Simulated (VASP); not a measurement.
# Band gap of GaN at several levels of theory, part 2 of 3

Aim: the gap of GaN on one structure at many levels of theory. The starting structure is a measured crystal structure from the Crystallography Open Database. The atoms were first relaxed with LDA in that cell, in a run that isn't shown, and the relaxed structure is the one below. Meshes and data sets differ where the inputs say so.

VASP 6.6.1.

Results so far: LDA 1.867 eV; PBE 1.851 eV; r2SCAN 2.249 eV.

### 5. Bands with TB-mBJ

Level of this step: TB-mBJ; plane waves and PAW (Ga_d, N) (VASP).

TB-mBJ is a local potential fitted to gaps: it costs far less than a hybrid but gives no energy. Its energies, forces and stress mean nothing.

Input file INCAR:

```
SYSTEM = GaN
PREC = Accurate
ENCUT = 460
EDIFF = 1E-06
NELM = 150
ISMEAR = 0
SIGMA = 0.03
LREAL = .FALSE.
ALGO = Normal
METAGGA = MBJ
LASPH = .TRUE.
NBANDS = 32
LORBIT = 11
LWAVE = .FALSE.
LCHARG = .FALSE.
KPAR = 8
```

Input file POSCAR:

```
GaN
1.0
    3.1972000000      0.0000000000      0.0000000000
   -1.5986000000      2.7688564210      0.0000000000
    0.0000000000      0.0000000000      5.2070000000
Ga N
2 2
Direct
    0.3333333333      0.6666666667      0.0916875968
    0.6666666667      0.3333333333      0.5916875968
    0.3333333333      0.6666666667      0.4683124032
    0.6666666667      0.3333333333      0.9683124032
```

Input file KPOINTS:

```
Automatic mesh
0
Gamma
8 8 4
0 0 0
```

Input file KPOINTS_OPT:

```
Line mode
10
Line-mode
Reciprocal
  0.00000000   0.00000000   0.00000000 GAMMA
  0.50000000   0.00000000   0.00000000 M

  0.50000000   0.00000000   0.00000000 M
  0.33333333   0.33333333   0.00000000 K

  0.33333333   0.33333333   0.00000000 K
  0.00000000   0.00000000   0.00000000 GAMMA

  0.00000000   0.00000000   0.00000000 GAMMA
  0.00000000   0.00000000   0.50000000 A

  0.00000000   0.00000000   0.50000000 A
  0.50000000   0.00000000   0.50000000 L

  0.50000000   0.00000000   0.50000000 L
  0.33333333   0.33333333   0.50000000 H

  0.33333333   0.33333333   0.50000000 H
  0.00000000   0.00000000   0.50000000 A

  0.50000000   0.00000000   0.50000000 L
  0.50000000   0.00000000   0.00000000 M

  0.33333333   0.33333333   0.00000000 K
  0.33333333   0.33333333   0.50000000 H
```

PAW data sets: Ga_d and N (PBE family, release 64).

Launch:

```sh
$ mpirun -np 8 vasp_std
```

Log:

```text
[banner, memory and clock lines left out]
running    8 mpi-ranks, on    1 nodes
[...]
[... a notice as in an earlier step ...]

 [... a notice as in an earlier step ...]

 LDA part: xc-table for (None), standard interpolation
 POSCAR, INCAR and KPOINTS ok, starting setup
[...]
entering main loop
       N       E                     dE             d eps       ncg     rms          rms(c)
DAV:   1     0.512404610550E+03    0.51240E+03   -0.14750E+04  2368   0.187E+03
DAV:   2     0.243580399476E+03   -0.26882E+03   -0.24501E+03  1968   0.446E+02
DAV:   3     0.205798834144E+03   -0.37782E+02   -0.37177E+02  2232   0.122E+02
DAV:   4     0.204639589386E+03   -0.11592E+01   -0.11578E+01  2232   0.238E+01
[...]
DAV:   8     0.211394611982E+03    0.24278E+01   -0.44902E+00  2416   0.219E+01    0.815E+00
DAV:   9     0.211926476284E+03    0.53186E+00   -0.91470E+00  2072   0.167E+01    0.496E+00
DAV:  10     0.213253023541E+03    0.13265E+01   -0.36843E+00  2400   0.224E+01    0.996E-01
[... 130 further cycles ...]
[...]
1 F= 0.21339140E+03 E0= 0.21339140E+03  d E =-.280843E-21
 Start KPOINTS_OPT (optional k-point list driver)
k-point batch [1-30\90]
       N       E                     dE             ncg
DAV:   1     0.487248272921E+04   -0.23682E+05     2400
DAV:   2    -0.329258161776E+04   -0.81651E+04     1960
DAV:   3    -0.434470425676E+04   -0.10521E+04     2208
[... 3 lines left out ...]
DAV:   7    -0.437486706428E+04   -0.27707E-03     2424
DAV:   8    -0.437486706936E+04   -0.50833E-05     1888
DAV:   9    -0.437486706957E+04   -0.21028E-06     1560
[...]
k-point batch [61-90\90]
       N       E                     dE             ncg
DAV:   1     0.499725579809E+04   -0.32675E+05     2360
DAV:   2    -0.330455264534E+04   -0.83018E+04     1936
DAV:   3    -0.441958575481E+04   -0.11150E+04     2216
[... 3 lines left out ...]
DAV:   7    -0.445285932336E+04   -0.37499E-03     2400
DAV:   8    -0.445285932549E+04   -0.21212E-05     1976
DAV:   9    -0.445285932569E+04   -0.20716E-06     1496
```

The job ended after 87 s (8 MPI ranks of Intel Xeon Platinum 8488C (Sapphire Rapids), shared host; peak memory 1.8 GiB).

OUTCAR, selected parts (step 5):

```text
  Total     -228.9475301   -228.9475302   -228.9875663      0.0000000     -0.0000000      0.0000000
  in kB    -7957.7213413  -7957.7213414  -7959.1129110      0.0000000     -0.0000000      0.0000000
  external PRESSURE =   -7958.1851979 kB  Pullay stress =       0.0000000 kB

 POSITION                                       TOTAL-FORCE (eV/Angst)
 -----------------------------------------------------------------------------------
     -0.00000      1.84590      0.47742         0.000000     -0.000000      0.088494
      1.59860      0.92295      3.08092        -0.000000      0.000000      0.088494
     -0.00000      1.84590      2.43850        -0.000000      0.000000     -0.088494
      1.59860      0.92295      5.04200        -0.000000      0.000000     -0.088494
 -----------------------------------------------------------------------------------
    total drift:                               -0.000001     -0.000002      0.467653

  FREE ENERGIE OF THE ION-ELECTRON SYSTEM (eV)
  ---------------------------------------------------
  free  energy   TOTEN  =       213.3914039658 eV

  energy  without entropy=      213.3914039658  energy(sigma->0) =      213.39140397

[... 2 parts as in an earlier step ...]

[... 1 further part left out ...]
[key lines of the parts left out:]
E-fermi :   5.9263
```

The log as kept lacks single lines of electronic cycles.

The electronic loop didn't reach EDIFF within its 150 cycles (NELM).

### 6. Bands with LDA + spin-orbit coupling

Spin-orbit coupling is switched on in this step.

Input file INCAR:

```
SYSTEM = GaN
PREC = Accurate
ENCUT = 460
EDIFF = 1E-06
NELM = 100
ISMEAR = 0
SIGMA = 0.03
LREAL = .FALSE.
ALGO = Normal
GGA = CA
LNONCOLLINEAR = .TRUE.
MAGMOM = 0 0 0 0 0 0 0 0 0 0 0 0
NBANDS = 48
GGA_COMPAT = .FALSE.
LASPH = .TRUE.
LSORBIT = .TRUE.
LORBIT = 11
LWAVE = .FALSE.
LCHARG = .FALSE.
KPAR = 8
```

POSCAR is that of step 5.

KPOINTS is that of step 5.

KPOINTS_OPT is that of step 5.

PAW data sets: Ga_d and N (LDA family, release 64).

Launch:

```sh
$ mpirun -np 8 vasp_ncl
```

Log:

```text
[banner, memory and clock lines left out]
running    8 mpi-ranks, on    1 nodes
[...]
[... a notice as in an earlier step ...]

 LDA part: xc-table for (Slater(with rela. corr.)+CA(PZ))
 , standard interpolation
 POSCAR, INCAR and KPOINTS ok, starting setup
[...]
entering main loop
       N       E                     dE             d eps       ncg     rms          rms(c)
DAV:   1     0.373566642992E+03    0.37357E+03   -0.15102E+04  4408   0.259E+03
DAV:   2     0.428121736142E+02   -0.33075E+03   -0.30863E+03  3920   0.669E+02
DAV:   3    -0.268582298206E+02   -0.69670E+02   -0.67593E+02  4424   0.205E+02
DAV:   4    -0.317572799273E+02   -0.48991E+01   -0.48526E+01  4976   0.577E+01
[...]
DAV:  13    -0.278890394105E+02   -0.24910E-05   -0.75044E-05  4160   0.842E-02    0.315E-02
DAV:  14    -0.278890356345E+02    0.37760E-05   -0.18365E-05  5312   0.546E-02    0.609E-03
DAV:  15    -0.278890350248E+02    0.60977E-06   -0.56002E-06  4736   0.382E-02
   1 F= -.27889035E+02 E0= -.27889035E+02  d E =-.166318E-21  mag=    -0.0000     0.0000    -0.0000
 Start KPOINTS_OPT (optional k-point list driver)
k-point batch [1-40\90]
       N       E                     dE             ncg
DAV:   1     0.881272251827E+04   -0.17652E+05     4504
DAV:   2    -0.426656286790E+04   -0.13079E+05     3920
DAV:   3    -0.689385119602E+04   -0.26273E+04     4576
[... 3 lines left out ...]
DAV:   7    -0.707368392294E+04   -0.45978E-02     5160
DAV:   8    -0.707368398062E+04   -0.57679E-04     5056
DAV:   9    -0.707368398161E+04   -0.98776E-06     3032
[...]
k-point batch [81-90\90]
       N       E                     dE             ncg
DAV:   1     0.368834371262E+05   -0.12052E+05     1104
DAV:   2     0.336563590639E+05   -0.32271E+04      960
DAV:   3     0.330066940861E+05   -0.64966E+03     1080
[... 3 lines left out ...]
DAV:   7     0.329607752941E+05   -0.97011E-03     1208
DAV:   8     0.329607752840E+05   -0.10113E-04     1312
DAV:   9     0.329607752839E+05   -0.14055E-06      712
```

Run time: 37 s. Hardware: 8 MPI ranks; peak memory 2.7 GiB; 4.8 min of CPU time.

From OUTCAR (step 6):

```text
  Total       -2.0622473     -2.0622473     -1.9808767      0.0000000      0.0000000     -0.0000000
  in kB      -71.6792601    -71.6792601    -68.8509915      0.0000000      0.0000000     -0.0000000
  external PRESSURE =     -70.7365039 kB  Pullay stress =       0.0000000 kB

 POSITION                                       TOTAL-FORCE (eV/Angst)
 -----------------------------------------------------------------------------------
     -0.00000      1.84590      0.47742         0.000000     -0.000000     -0.002965
      1.59860      0.92295      3.08092         0.000000      0.000000     -0.002965
     -0.00000      1.84590      2.43850         0.000000      0.000000      0.002965
      1.59860      0.92295      5.04200        -0.000000     -0.000000      0.002965
 -----------------------------------------------------------------------------------
    total drift:                               -0.000000      0.000000      0.001243

  FREE ENERGIE OF THE ION-ELECTRON SYSTEM (eV)
  ---------------------------------------------------
  free  energy   TOTEN  =       -27.8890350248 eV
[... 10 lines left out ...]
--------------------------------------------------
tot          0.000   0.000   0.000   0.000

 magnetization (y)
# of ion       s       p       d       tot
------------------------------------------
    1       -0.000   0.000   0.000  -0.000
    2        0.000   0.000   0.000   0.000
    3        0.000   0.000   0.000   0.000
    4        0.000   0.000   0.000   0.000
--------------------------------------------------
tot         -0.000   0.000   0.000   0.000

 magnetization (z)
# of ion       s       p       d       tot
------------------------------------------
    1        0.000   0.000   0.000   0.000
    2        0.000   0.000   0.000   0.000
    3       -0.000  -0.000   0.000  -0.000
    4       -0.000   0.000   0.000  -0.000
--------------------------------------------------
tot         -0.000   0.000   0.000  -0.000

[... 1 part as in an earlier step ...]

[... 2 further parts left out ...]
[key lines of the parts left out:]
E-fermi :   5.1635
```

LDA + spin-orbit coupling gives a direct gap of 1.864 eV. The least gap is -0.003 eV from that of LDA.

### 7. Bands with r2SCAN + spin-orbit coupling

INCAR, as its differences from that of step 6:

```diff
@@ -9,3 +9,4 @@
 ALGO = Normal
-GGA = CA
+METAGGA = R2SCAN
+LASPH = .TRUE.
 LNONCOLLINEAR = .TRUE.
@@ -14,3 +15,2 @@
 GGA_COMPAT = .FALSE.
-LASPH = .TRUE.
 LSORBIT = .TRUE.
```

POSCAR is that of step 6.

KPOINTS is that of step 6.

KPOINTS_OPT is that of step 6.

PAW data sets: Ga_d and N (PBE family, release 64).

Launch:

```sh
$ mpirun -np 8 vasp_ncl
```

Log:

```text
[... set-up lines as in an earlier step ...]
 entering main loop
       N       E                     dE             d eps       ncg     rms          rms(c)
DAV:   1     0.361575716181E+03    0.36158E+03   -0.15454E+04  4432   0.267E+03
DAV:   2     0.231224295585E+02   -0.33845E+03   -0.31600E+03  3912   0.691E+02
DAV:   3    -0.483108653118E+02   -0.71433E+02   -0.69324E+02  4456   0.210E+02
DAV:   4    -0.534838001409E+02   -0.51729E+01   -0.51296E+01  4928   0.602E+01
[...]
DAV:  13    -0.438256326226E+02    0.65339E-05   -0.61519E-06  4696   0.237E-02    0.725E-03
DAV:  14    -0.438256312506E+02    0.13720E-05   -0.31969E-06  5112   0.525E-02    0.218E-03
DAV:  15    -0.438256312906E+02   -0.40051E-07   -0.87353E-07  2688   0.959E-03
   1 F= -.43825631E+02 E0= -.43825631E+02  d E =-.753713E-18  mag=    -0.0000     0.0000     0.0000
 Start KPOINTS_OPT (optional k-point list driver)
k-point batch [1-40\90]
       N       E                     dE             ncg
DAV:   1     0.894522836643E+04   -0.17519E+05     4496
DAV:   2    -0.458239756647E+04   -0.13528E+05     3880
DAV:   3    -0.728294827244E+04   -0.27006E+04     4520
DAV:   4    -0.746363816294E+04   -0.18069E+03     4608
[...]
DAV:   8    -0.746986207063E+04   -0.63765E-04     5120
DAV:   9    -0.746986207164E+04   -0.10088E-05     3128
DAV:  10    -0.746986207183E+04   -0.18403E-06     2848
[...]
k-point batch [81-90\90]
       N       E                     dE             ncg
DAV:   1     0.369228599386E+05   -0.12013E+05     1104
DAV:   2     0.335712319496E+05   -0.33516E+04      960
DAV:   3     0.329077598357E+05   -0.66347E+03     1056
[... 3 lines left out ...]
DAV:   7     0.328598268013E+05   -0.10859E-02     1216
DAV:   8     0.328598267882E+05   -0.13006E-04     1376
DAV:   9     0.328598267881E+05   -0.16607E-06      720
```

Wall time 2 min (8 MPI ranks); peak memory 3 GiB.

From OUTCAR (step 7):

```text
  Total       -0.6749259     -0.6749259     -0.6656221      0.0000000      0.0000000      0.0000000
  in kB      -23.4589645    -23.4589645    -23.1355863      0.0000000      0.0000000      0.0000000
  external PRESSURE =     -23.3511718 kB  Pullay stress =       0.0000000 kB

 POSITION                                       TOTAL-FORCE (eV/Angst)
 -----------------------------------------------------------------------------------
     -0.00000      1.84590      0.47742        -0.000000      0.000000     -0.004192
      1.59860      0.92295      3.08092         0.000000     -0.000000     -0.004192
     -0.00000      1.84590      2.43850         0.000000     -0.000000      0.004192
      1.59860      0.92295      5.04200         0.000000      0.000000      0.004192
 -----------------------------------------------------------------------------------
    total drift:                               -0.000000      0.000000      0.026206

  FREE ENERGIE OF THE ION-ELECTRON SYSTEM (eV)
  ---------------------------------------------------
  free  energy   TOTEN  =       -43.8256312906 eV

  energy  without entropy=      -43.8256312906  energy(sigma->0) =      -43.82563129

 magnetization (x)
# of ion       s       p       d       tot
------------------------------------------
    1       -0.000   0.000   0.000   0.000
    2        0.000   0.000  -0.000  -0.000
    3       -0.000   0.000   0.000   0.000
    4        0.000  -0.000   0.000  -0.000
--------------------------------------------------
tot          0.000   0.000   0.000   0.000

 magnetization (y)
# of ion       s       p       d       tot
------------------------------------------
    1       -0.000   0.000   0.000  -0.000
    2        0.000   0.000   0.000   0.000
    3        0.000   0.000   0.000   0.000
    4       -0.000   0.000   0.000   0.000
--------------------------------------------------
tot         -0.000   0.000   0.000   0.000

 magnetization (z)
# of ion       s       p       d       tot
------------------------------------------
    1       -0.000   0.000  -0.000  -0.000
    2       -0.000   0.000   0.000  -0.000
    3        0.000   0.000   0.000   0.000
    4        0.000   0.000   0.000   0.000
--------------------------------------------------
tot         -0.000   0.000  -0.000  -0.000

[... 2 parts as in an earlier step ...]

[... 1 further part left out ...]
[key lines of the parts left out:]
E-fermi :   5.1308
```

r2SCAN + spin-orbit coupling gives a direct gap of 2.247 eV. The least gap is -0.002 eV from that of r2SCAN.

### 8. Bands with TB-mBJ + spin-orbit coupling

INCAR, as its differences from that of step 7:

```diff
@@ -4,3 +4,3 @@
 EDIFF = 1E-06
-NELM = 100
+NELM = 150
 ISMEAR = 0
@@ -9,3 +9,3 @@
 ALGO = Normal
-METAGGA = R2SCAN
+METAGGA = MBJ
 LASPH = .TRUE.
```

POSCAR is that of step 7.

KPOINTS is that of step 7.

KPOINTS_OPT is that of step 7.

Launch:

```sh
$ mpirun -np 8 vasp_ncl
```

Log:

```text
[... set-up lines as in an earlier step ...]
 entering main loop
       N       E                     dE             d eps       ncg     rms          rms(c)
DAV:   1     0.607656590628E+03    0.60766E+03   -0.14819E+04  4360   0.253E+03
DAV:   2     0.280659963955E+03   -0.32700E+03   -0.30428E+03  4008   0.646E+02
DAV:   3     0.210353330231E+03   -0.70307E+02   -0.68190E+02  4376   0.205E+02
DAV:   4     0.204744988145E+03   -0.56083E+01   -0.55593E+01  5160   0.613E+01
[...]
DAV:  45     0.213042615402E+03    0.38018E-05   -0.54492E-11  2040   0.879E-05    0.101E-05
DAV:  46     0.213042624310E+03    0.89084E-05   -0.23378E-11  2040   0.579E-05    0.213E-05
DAV:  47     0.213042623335E+03   -0.97542E-06   -0.13365E-11  2024   0.364E-05
   1 F= 0.21304262E+03 E0= 0.21304262E+03  d E =-.500141E-17  mag=     0.0000    -0.0000     0.0000
 Start KPOINTS_OPT (optional k-point list driver)
k-point batch [1-40\90]
       N       E                     dE             ncg
DAV:   1     0.104042117618E+05   -0.16060E+05     4496
DAV:   2    -0.306555329733E+04   -0.13470E+05     3952
DAV:   3    -0.562618533774E+04   -0.25606E+04     4488
[... 3 lines left out ...]
DAV:   7    -0.579211258011E+04   -0.29110E-02     5000
DAV:   8    -0.579211262465E+04   -0.44545E-04     5160
DAV:   9    -0.579211262523E+04   -0.57249E-06     3080
[...]
k-point batch [81-90\90]
       N       E                     dE             ncg
DAV:   1     0.372710134944E+05   -0.11665E+05     1112
DAV:   2     0.339695010959E+05   -0.33015E+04      976
DAV:   3     0.333318266527E+05   -0.63767E+03     1080
[... 3 lines left out ...]
DAV:   7     0.332902771645E+05   -0.68213E-03     1272
DAV:   8     0.332902771561E+05   -0.83266E-05     1248
DAV:   9     0.332902771560E+05   -0.10005E-06      744
```

It took 1.8 min on 8 MPI ranks; peak memory 3.2 GiB.

Parts of OUTCAR (step 8):

```text
  Total     -226.0316646   -226.0316646   -226.0571662      0.0000000      0.0000000      0.0000000
  in kB    -7856.3721564  -7856.3721566  -7857.2585360      0.0000000      0.0000000      0.0000000
  external PRESSURE =   -7856.6676163 kB  Pullay stress =       0.0000000 kB

 POSITION                                       TOTAL-FORCE (eV/Angst)
 -----------------------------------------------------------------------------------
     -0.00000      1.84590      0.47742         0.000000     -0.000000      0.081349
      1.59860      0.92295      3.08092        -0.000000      0.000000      0.081349
     -0.00000      1.84590      2.43850         0.000000      0.000000     -0.081349
      1.59860      0.92295      5.04200         0.000000      0.000000     -0.081349
 -----------------------------------------------------------------------------------
    total drift:                               -0.000000      0.000000      0.465856

  FREE ENERGIE OF THE ION-ELECTRON SYSTEM (eV)
  ---------------------------------------------------
  free  energy   TOTEN  =       213.0426233346 eV

  energy  without entropy=      213.0426233346  energy(sigma->0) =      213.04262333

 magnetization (x)
# of ion       s       p       d       tot
------------------------------------------
    1        0.000   0.000   0.000   0.000
    2        0.000  -0.000   0.000  -0.000
    3        0.000   0.000   0.000   0.000
    4       -0.000  -0.000   0.000  -0.000
--------------------------------------------------
tot         -0.000  -0.000   0.000  -0.000

 magnetization (y)
# of ion       s       p       d       tot
------------------------------------------
    1        0.000   0.000   0.000   0.000
    2        0.000   0.000   0.000   0.000
    3        0.000   0.000   0.000   0.000
    4        0.000   0.000   0.000   0.000
--------------------------------------------------
tot          0.000   0.000   0.000   0.000

 magnetization (z)
# of ion       s       p       d       tot
------------------------------------------
    1        0.000  -0.000   0.000  -0.000
    2        0.000   0.000   0.000   0.000
    3        0.000   0.000   0.000   0.000
    4        0.000   0.000   0.000   0.000
--------------------------------------------------
tot          0.000   0.000   0.000   0.000

[... 2 parts as in an earlier step ...]

[... 1 further part left out ...]
[key lines of the parts left out:]
E-fermi :   5.8229
```

TB-mBJ + spin-orbit coupling gives a direct gap of 3.036 eV.

### Getting the failed run to converge

The band run in step 5 didn't reach self-consistency in the 150 steps that NELM allowed. Late in its longest cycle it stood at:

```text
DAV: 148     0.213446888757E+03    0.63756E-02   -0.12294E-05  2160   0.230E-02    0.423E-01
DAV: 149     0.213418911182E+03   -0.27978E-01   -0.10540E-04  2432   0.652E-02    0.378E-01
DAV: 150     0.213391403966E+03   -0.27507E-01   -0.15811E-04  2240   0.598E-02
```

VASP says so:

```text
 -----------------------------------------------------------------------------
|                                                                             |
|           W    W    AA    RRRRR   N    N  II  N    N   GGGG   !!!           |
|           W    W   A  A   R    R  NN   N  II  NN   N  G    G  !!!           |
|           W    W  A    A  R    R  N N  N  II  N N  N  G       !!!           |
|           W WW W  AAAAAA  RRRRR   N  N N  II  N  N N  G  GGG   !            |
|           WW  WW  A    A  R   R   N   NN  II  N   NN  G    G                |
|           W    W  A    A  R    R  N    N  II  N    N   GGGG   !!!           |
|                                                                             |
|     The electronic self-consistency was not achieved in the given           |
|     number of steps (NELM). The forces and other quantities evaluated       |
|     might not be reliable so examine the results carefully. If you find     |
|     spurious results, we suggest increasing NELM, if you were close to      |
|     convergence or switching to a different ALGO or adjusting the           |
|     density mixing parameters otherwise.                                    |
|                                                                             |
 -----------------------------------------------------------------------------
```

The first run and the new tries:

| run | outcome | wall time |
| --- | --- | --- |
| first run | not converged after 150 cycles | 87 s |
| the same settings | not converged after 150 cycles | 2.9 min |
| more electronic steps | converged after 204 cycles | 3.5 min |

The first run was on 8 MPI ranks of Intel Xeon Platinum 8488C (Sapphire Rapids), shared host. The new runs used another build of VASP 6.6.1, on 8 MPI ranks of AMD EPYC (Zen 3) in a virtual machine, shared host. The input that worked differs from the first in these lines:

```diff
-NELM = 150
+NELM = 400
```

Started by `mpirun -np 8 vasp_std`, it ends with:

```text
DAV: 202     0.213050493938E+03   -0.27116E-05   -0.26772E-12   960   0.159E-05    0.769E-06
DAV: 203     0.213050491936E+03   -0.20013E-05   -0.25392E-13   960   0.150E-05    0.713E-06
DAV: 204     0.213050491668E+03   -0.26816E-06    0.18077E-12   960   0.768E-06
   1 F= 0.21305049E+03 E0= 0.21305049E+03  d E =-.778805E-25
```

Among its results: gap 3.034 eV.

[end of part 2 of 3]

[Lines on the potential files, build, host, timing and source positions are cut from VASP's logs without a mark.]

[Logs are printed without paths, hosts, clocks, repeated set-up lines and the standing remarks that a program may print on its own settings, such as how far it seeks lower states.]

[Hosts, paths, dates, database ids (printed as entryN), source tags and the programs' standing remarks are cut or masked in the printed files.]
